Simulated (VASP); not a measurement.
# TlBr (Pm-3m) in VASP: G0W0 quasiparticle levels with r2SCAN

Aim: the G0W0 quasiparticle levels of TlBr with r2SCAN.

All numbers are computed with VASP 6.6.1; they aren't measurements. Logs are shortened: lines on timing, memory, paths and dates and some standing lists are left out, and cuts for length are marked.

## (1) The cell of the first run

It takes space group Pm-3m (No. 221, cubic). Conventional cell: a = 3.995 Å, b = 3.995 Å, c = 3.995 Å, α = 90.00°, β = 90.00°, γ = 90.00°. Tl (site symmetry m-3m) has 8 Br at 3.46 Å and 6 Tl at 3.99 Å within 4.5 Å. Br (site symmetry m-3m) has 8 Tl at 3.46 Å and 6 Br at 3.99 Å within 4.5 Å.

## (2) G0W0 quasiparticle levels, r2SCAN

POSCAR

```
TlBr
1.0
    3.9949064786      0.0000000000      0.0000000000
    0.0000000000      3.9949064786      0.0000000000
    0.0000000000      0.0000000000      3.9949064786
Tl Br
1 1
Direct
    0.0000000000      0.0000000000      0.0000000000
    0.5000000000      0.5000000000      0.5000000000
```

INCAR.step1

```
ALGO = Normal ; EDIFF = 1E-8
ENCUT = 500 ; ISMEAR = 0
LASPH = True ; LCHARG = False
LMIXTAU = True ; LREAL = False
LWAVE = True ; METAGGA = R2SCAN
NELM = 80 ; PREC = Accurate
SIGMA = 0.01
```

INCAR.step2

```
ALGO = Exact ; EDIFF = 1E-8
ENCUT = 500 ; ISMEAR = 0
ISTART = 1 ; LASPH = True
LCHARG = False ; LMIXTAU = True
LOPTICS = True ; LREAL = False
LWAVE = True ; METAGGA = R2SCAN
NBANDS = 95 ; NELM = 1
PREC = Accurate ; SIGMA = 0.01
```

INCAR.step3

```
ALGO = EVGW0 ; EDIFF = 1E-8
ENCUT = 500 ; ENCUTGW = 150.0
ISMEAR = 0 ; ISTART = 1
LASPH = True ; LCHARG = False
LMIXTAU = True ; LREAL = False
LWAVE = False ; METAGGA = R2SCAN
NBANDS = 95 ; NBANDSGW = 19
NELMGW = 1 ; NOMEGA = 48
PREC = Accurate ; PRECFOCK = Fast
SIGMA = 0.01
```

KPOINTS

```
k-points
0
Gamma
  4 4 4
```

Potentials or basis: VASP PAW PBE potentials, release 64 (Tl_d_GW, Br_GW).

Run with:

```sh
> cat potpaw_PBE.64/Tl_d_GW/POTCAR potpaw_PBE.64/Br_GW/POTCAR > POTCAR
> cp INCAR.step1 INCAR
> mpirun -np 1 vasp_std > vasp.out
> cp INCAR.step2 INCAR
> mpirun -np 1 vasp_std > vasp.out
> cp INCAR.step3 INCAR
> mpirun -np 1 vasp_std > vasp.out
```

OUTCAR:

```text
EDIFF = 1E-8
   ENCUT = 500
   ENCUTGW = 150.0
   ISMEAR = 0
   ISTART = 1
   LASPH = True
   LREAL = False
   METAGGA = R2SCAN
   NELMGW = 1
   PREC = Accurate
   PRECFOCK = Fast

 ion  position               nearest neighbor table
   1  0.000  0.000  0.000-
   2  0.500  0.500  0.500-

  LATTYP: Found a simple cubic cell.
 ALAT       =     3.9949064786

  Lattice vectors:

 A1 = (   3.9949064786,   0.0000000000,   0.0000000000)
 A2 = (   0.0000000000,   3.9949064786,   0.0000000000)
 A3 = (   0.0000000000,   0.0000000000,   3.9949064786)

Analysis of symmetry for initial positions (statically):
=====================================================================
 Subroutine PRICEL returns:
 Original cell was already a primitive cell.

 Routine SETGRP: Setting up the symmetry group for a
 simple cubic supercell.

 Subroutine GETGRP returns: Found 48 space group operations
 (whereof 48 operations were pure point group operations)
 out of a pool of 48 trial point group operations.

The static configuration has the point symmetry O_h .

Analysis of symmetry for dynamics (positions and initial velocities):
=====================================================================
 Subroutine PRICEL returns:
 Original cell was already a primitive cell.

 Routine SETGRP: Setting up the symmetry group for a
 simple cubic supercell.

 Subroutine GETGRP returns: Found 48 space group operations
 (whereof 48 operations were pure point group operations)
 out of a pool of 48 trial point group operations.

The dynamic configuration has the point symmetry O_h .

 Subroutine INISYM returns: Found 48 space group operations
 (whereof 48 operations are pure point group operations),
 and found     1 'primitive' translations

----------------------------------------------------------------------------------------

                                     Primitive cell

  volume of cell :      63.7558

  direct lattice vectors                    reciprocal lattice vectors
     3.994906479  0.000000000  0.000000000     0.250318751  0.000000000  0.000000000
     0.000000000  3.994906479  0.000000000     0.000000000  0.250318751  0.000000000
     0.000000000  0.000000000  3.994906479     0.000000000  0.000000000  0.250318751

  length of vectors
     3.994906479  3.994906479  3.994906479     0.250318751  0.250318751  0.250318751

  position of ions in fractional coordinates (direct lattice)
     0.000000000  0.000000000  0.000000000
     0.500000000  0.500000000  0.500000000

  ion indices of the primitive-cell ions
   primitive index   ion index
                 1           1
                 2           2

----------------------------------------------------------------------------------------

 KPOINTS: k-points

Automatic generation of k-mesh.
 Grid dimensions read from file:
 generate k-points for:    4    4    4

 Generating k-lattice:

  Cartesian coordinates                     Fractional coordinates (reciprocal lattice)
     0.062579688  0.000000000  0.000000000     0.250000000  0.000000000  0.000000000
     0.000000000  0.062579688  0.000000000     0.000000000  0.250000000  0.000000000
     0.000000000  0.000000000  0.062579688     0.000000000  0.000000000  0.250000000

  Length of vectors
     0.062579688  0.062579688  0.062579688

  Shift w.r.t. Gamma in fractional coordinates (k-lattice)
     0.000000000  0.000000000  0.000000000

 Subroutine IBZKPT returns following result:
 ===========================================

 Found     10 irreducible k-points:

 Following reciprocal coordinates:
            Coordinates               Weight
  0.000000  0.000000  0.000000      1.000000
  0.250000  0.000000  0.000000      6.000000
  0.500000  0.000000  0.000000      3.000000
  0.250000  0.250000  0.000000     12.000000
  0.500000  0.250000  0.000000     12.000000
  0.500000  0.500000  0.000000      3.000000
  0.250000  0.250000  0.250000      8.000000
  0.500000  0.250000  0.250000     12.000000
  0.500000  0.500000  0.250000      6.000000
  0.500000  0.500000  0.500000      1.000000
   k-points           NKPTS =     10   k-points in BZ     NKDIM =     64   number of bands    NBANDS=     95
   number of dos      NEDOS =    301   number of ions     NIONS =      2
   total plane-waves  NPLWV =  27000
   dimension x,y,z NGX =    30 NGY =   30 NGZ =   30
   dimension x,y,z NGXF=    60 NGYF=   60 NGZF=   60
   ions per type =               1   1
   NGX,Y,Z   is equivalent  to a cutoff of  12.48, 12.48, 12.48 a.u.
   NGXF,Y,Z  is equivalent  to a cutoff of  24.97, 24.97, 24.97 a.u.
 SYSTEM =  unknown system
   PREC   = accura    normal or accurate (medium, high low for compatibility)
   ISTART =      1    job   : 0-new  1-cont  2-samecut
   ICHARG =      0    charge: 1-file 2-atom 10-const
   ISPIN  =      1    spin polarized calculation?
   LNONCOLLINEAR =      F non collinear calculations
   LSORBIT =      F    spin-orbit coupling
   LASPH  =      T    aspherical Exc in radial PAW
   ENCUT  =  500.0 eV  36.75 Ry    6.06 a.u.   7.28  7.28  7.28*2*pi/ulx,y,z
   NELM   =     60;   NELMIN=  2; NELMDL=  0     # of ELM steps
   EDIFF  = 0.1E-07   stopping-criterion for ELM
   LREAL  =      F    real-space projection
   EDIFFG = 0.1E-06   stopping-criterion for IOM
   NSW    =      0    number of steps for IOM
   IBRION =     -1    ionic relax: 0-MD 1-quasi-New 2-CG
   NFREE  =      0    steps in history (QN), initial steepest desc. (CG)
   ISIF   =      0    stress and relaxation
   ISYM   =      3    0-nonsym 1-usesym 2-fastsym
   POTIM  = 0.5000    time-step for ionic-motion
   TEBEG  =    0.0;   TEEND  =   0.0 temperature during run
   PSTRESS=    0.0 pullay stress
   NELECT =      22.0000    total number of electrons
   NUPDOWN=      -1.0000    fix difference up-down
   EMIN   =  10.00;   EMAX   =-10.00  energy-range for DOS
   EFERMI =   0.00;   METHOD = LEGACY
   ISMEAR =     0;   SIGMA  =   0.01  broadening in eV -4-tet -1-fermi 0-gaus
   EFERMI_NEDOS =   21; number of points for ismear=-14 and -15
   IALGO  =     38    algorithm
   IMIX   =      4    mixing-type and parameters
     AMIX     =   0.40;   BMIX     =  1.00
     AMIX_MAG =   1.60;   BMIX_MAG =  1.00
  volume/ion in A,a.u.               =      31.88       215.12
  Fermi-wavevector in a.u.,A,eV,Ry     =   1.148266  2.169908 17.939478  1.318514
  Thomas-Fermi vector in A             =   2.284942
   LORBIT       =      0    0 simple, 1 ext, 2 COOP (PROOUT), +10 PAW based schemes
   METAGGA = R2SCAN    functional components
   LHFCALC =     T    Hartree Fock is set to
   PRECFOCK=fast      Normal, Fast or Accurate (Low or Medium for compatibility)
   ENCUT4O =  -1.0   cutoff for four orbital integrals eV
   NKREDX  =     1    reduce k-point grid by
   NKREDY  =     1    reduce k-point grid by
   NKREDZ  =     1    reduce k-point grid by
   AEXX    =    1.0000 exact exchange contribution
   HFSCREEN=    0.0000 screening length (either q_TF or 0.3 A-1)
   HFSCREENC=   0.0000 screening length for correlation (either q_TF or 0.3 A-1)
   ENCUTFOCK=  -1.0 apply spherical cutoff to Coloumb kernel
   IVDW    =     0    specifies the selected vdW correction
   LEPSILON=     F    determine dielectric tensor
   LRPA    =     F    only Hartree local field effects (RPA)
   LRPAFORCE           =     F    calculate RPA forces
   ENCUTGW             = 150.0    cutoff for response function in eV
   ENCUTGWSOFT         = 120.0    soft cutoff for Coulomb kernel in GW response function in eV
   ENCUTLF             =  -1.0    cutoff for local field effects
   NELMGW              =     1    number of iterations in solving QP/BSE equation
   NELMHF              =     1    number of iterations in the inner HF iteration
   NKREDLFX            =     1    NKREDLFY  =   1   NKREDLFZ  =   1
 non-spin polarized calculation
 Gauss-broadening in eV      SIGMA  =   0.01
  energy-cutoff  :      500.00
  volume of cell :       63.76
 maximum number of plane-waves:      1647
 NGX is ok and might be reduce to    30
  NGX = 16; NGY = 16; NGZ = 16
   NGX = 15   NGY = 15   NGZ = 15
 maximum number of plane-waves:       280

 QP shifts <psi_nk| G(iteration)W_0 |psi_nk>: iteration 1
 for sc-GW calculations column KS-energies equals QP-energies in previous step
 and V_xc(KS)=  KS-energies - (<T + V_ion + V_H > + <T+V_H+V_ion>^1  + <V_x>^1)

 k-point   1 :       0.0000    0.0000    0.0000
  band No.  KS-energies  QP-energies   sigma(KS)   V_xc(KS)     V^pw_x(r,r')   Z            occupation Imag(sigma)

      1    -127.3502    -137.8827     -28.0643     -14.7736     -34.7144       0.7925       2.0000       0.9725
      2     -13.6925     -14.6215     -15.7598     -14.5659     -21.8920       0.7781       2.0000       2.3442
      3      -9.9737     -12.4755     -20.0248     -16.9792     -23.7307       0.8215       2.0000       0.8026
      4      -9.9737     -12.4755     -20.0248     -16.9792     -23.7307       0.8215       2.0000       0.8026
      5      -9.7972     -12.3056     -20.2460     -17.2021     -23.9931       0.8241       2.0000       0.7960
      6      -9.7972     -12.3056     -20.2460     -17.2021     -23.9931       0.8241       2.0000       0.7960
[... 11 lines left out ...]
     18      14.6085      15.7447      -8.1081      -9.4240      -4.2829       0.8635       0.0000      -0.8528
     19      14.6085      15.7447      -8.1081      -9.4240      -4.2829       0.8635       0.0000      -0.8528

 k-point   2 :       0.2500    0.0000    0.0000
  band No.  KS-energies  QP-energies   sigma(KS)   V_xc(KS)     V^pw_x(r,r')   Z            occupation Imag(sigma)

      1    -127.3500    -137.9446     -28.0643     -14.7727     -34.7143       0.7971       2.0000       0.9725
      2     -13.5793     -14.4780     -15.8438     -14.6867     -21.9673       0.7766       2.0000       2.3172
      3      -9.9689     -12.4714     -20.0346     -16.9888     -23.7405       0.8216       2.0000       0.8018
      4      -9.9101     -12.4112     -20.0861     -17.0455     -23.7919       0.8226       2.0000       0.7992
      5      -9.8260     -12.3342     -20.2034     -17.1570     -23.9527       0.8233       2.0000       0.8025
      6      -9.8260     -12.3342     -20.2034     -17.1570     -23.9527       0.8233       2.0000       0.8025
[... 11 lines left out ...]
     18      14.3958      15.3746      -7.4862      -8.6186      -3.5490       0.8643       0.0000      -0.9032
     19      14.3958      15.3746      -7.4862      -8.6186      -3.5490       0.8643       0.0000      -0.9032

 k-point   3 :       0.5000    0.0000    0.0000
  band No.  KS-energies  QP-energies   sigma(KS)   V_xc(KS)     V^pw_x(r,r')   Z            occupation Imag(sigma)

      1    -127.3502    -137.9137     -28.0642     -14.7732     -34.7142       0.7948       2.0000       0.9726
      2     -13.4589     -14.3232     -15.9403     -14.8254     -22.0553       0.7752       2.0000       2.2886
      3      -9.9642     -12.4673     -20.0449     -16.9985     -23.7503       0.8216       2.0000       0.8010
      4      -9.8544     -12.3610     -20.1619     -17.1133     -23.9135       0.8222       2.0000       0.8092
      5      -9.8544     -12.3610     -20.1619     -17.1133     -23.9135       0.8222       2.0000       0.8092
      6      -9.8493     -12.3502     -20.1319     -17.0969     -23.8379       0.8240       2.0000       0.7982
[... 11 lines left out ...]
     18      14.7113      15.8435      -8.0123      -9.3341      -4.1406       0.8566       0.0000      -0.8049
     19      15.6765      16.9801      -7.9490      -9.4537      -4.0117       0.8663       0.0000      -0.9282

 k-point   4 :       0.2500    0.2500    0.0000
  band No.  KS-energies  QP-energies   sigma(KS)   V_xc(KS)     V^pw_x(r,r')   Z            occupation Imag(sigma)
[... 110 lines left out ...]
     18      15.5876      16.2965      -6.5567      -7.3717      -2.4780       0.8698       0.0000      -0.9996
     19      16.3195      17.2588      -7.3757      -8.4538      -3.2091       0.8712       0.0000      -1.0739

 k-point   9 :       0.5000    0.5000    0.2500
  band No.  KS-energies  QP-energies   sigma(KS)   V_xc(KS)     V^pw_x(r,r')   Z            occupation Imag(sigma)

      1    -127.3500    -137.9513     -28.0641     -14.7725     -34.7140       0.7976       2.0000       0.9725
      2     -13.2526     -14.0893     -16.1118     -15.0288     -22.1731       0.7726       2.0000       2.2231
      3      -9.8816     -12.3889     -20.1112     -17.0617     -23.8624       0.8222       2.0000       0.8139
      4      -9.8816     -12.3889     -20.1112     -17.0617     -23.8624       0.8222       2.0000       0.8139
      5      -9.8569     -12.3400     -20.1012     -17.0800     -23.8601       0.8219       2.0000       0.8178
      6      -9.8270     -12.3258     -20.1968     -17.1633     -23.9018       0.8237       2.0000       0.7899
[... 11 lines left out ...]
     18      15.7100      17.1982      -8.1979      -9.8987      -4.2103       0.8750       0.0000      -1.0233
     19      17.1347      17.9696      -6.8906      -7.8554      -2.7262       0.8654       0.0000      -1.0219

 k-point  10 :       0.5000    0.5000    0.5000
  band No.  KS-energies  QP-energies   sigma(KS)   V_xc(KS)     V^pw_x(r,r')   Z            occupation Imag(sigma)

      1    -127.3503    -137.8774     -28.0640     -14.7741     -34.7139       0.7921       2.0000       0.9726
      2     -13.1551     -13.9578     -16.1491     -15.1076     -22.2058       0.7707       2.0000       2.2105
      3      -9.9241     -12.4347     -20.0390     -16.9856     -23.7956       0.8222       2.0000       0.8271
      4      -9.9241     -12.4347     -20.0390     -16.9856     -23.7956       0.8222       2.0000       0.8271
      5      -9.9241     -12.4347     -20.0390     -16.9856     -23.7956       0.8222       2.0000       0.8271
      6      -9.7512     -12.2473     -20.2956     -17.2684     -24.0022       0.8246       2.0000       0.7842
[... 11 lines left out ...]
     18      17.6155      18.7148      -7.2569      -8.5271      -3.1217       0.8654       0.0000      -0.9539
     19      17.9454      19.3361      -8.6304     -10.2479      -4.4067       0.8598       0.0000      -1.0483
```

Run time: 18 min. Hardware: 1 thread of Intel Xeon 8259CL, shared host; peak memory 0.88 GiB.

Results:

```
Band gap on the k mesh, mean-field level : 2.33 eV, direct
Quasiparticle gap                        : 3.70 eV
Least direct quasiparticle gap           : 3.70 eV
```

Mean-field levels at points of the mesh, in eV from the valence-band top:
| k point | band 7 | band 8 | band 9 | band 10 | band 11 | band 12 | band 13 | band 14 | band 15 |
| --- | --- | --- | --- | --- | --- | --- | --- | --- | --- |
| (0.00, 0.00, 0.00) | -10.26 | -4.56 | -1.30 | -1.30 | -1.30 | 7.58 | 7.58 | 7.69 | 7.69 |
| (0.50, 0.00, 0.00) | -10.26 | -5.51 | -0.82 | -0.82 | 0.00 | 2.33 | 6.24 | 6.24 | 8.62 |
| (0.50, 0.50, 0.00) | -10.22 | -3.70 | -2.90 | -2.90 | -0.74 | 5.26 | 5.26 | 7.84 | 8.35 |
| (0.50, 0.50, 0.50) | -10.22 | -2.73 | -1.94 | -1.94 | -1.94 | 2.56 | 2.56 | 2.56 | 13.66 |

Caveat: screening cutoff and mesh are small and nothing is extrapolated, so the quasiparticle values aren't converged; spin-orbit coupling is left out, which moves the levels of the heavy elements. A k mesh can miss the band edges.

Refining the calculation:

The output of the VASP run above holds a warning:

```
Automatic setting of frequency mesh for GW failed. Frequency mesh
properly not suitable for determining QP energies. Consider
increasing number of kpoints.
```

The frequency grid, with NOMEGA = 48 and OMEGAMAX left to VASP, is too coarse for a Kohn–Sham gap of 2.33 eV. The warning speaks of k-points, but it appears when OMEGAMAX/NOMEGA is more than about half the Kohn–Sham gap, and a denser frequency grid ends it on the same k mesh.

So the calculation was run again with these lines in the INCAR, and nothing else changed:

```
NOMEGA = 96
OMEGAMAX = 30
```

The warning no longer appears. A third run, with NOMEGA = 192, tests whether that is enough.

|  | first run | second run | third run |
| --- | --- | --- | --- |
| quasiparticle gap (eV) | 3.70 | 3.13 | 3.12 |

The coarse grid made the gap 0.57 eV wider than the second run's. Refining further moves it by only 0.01 eV, so about 3.12 eV is the value to keep from these settings. The k mesh, the bands and the response cutoff are unchanged, so this says nothing about their convergence.

All runs used VASP 6.6.1, the later ones in a build with local bug fixes that don't change this comparison. The second took 9.0 min on one core of an Intel Xeon Platinum 8375C, on a shared host.
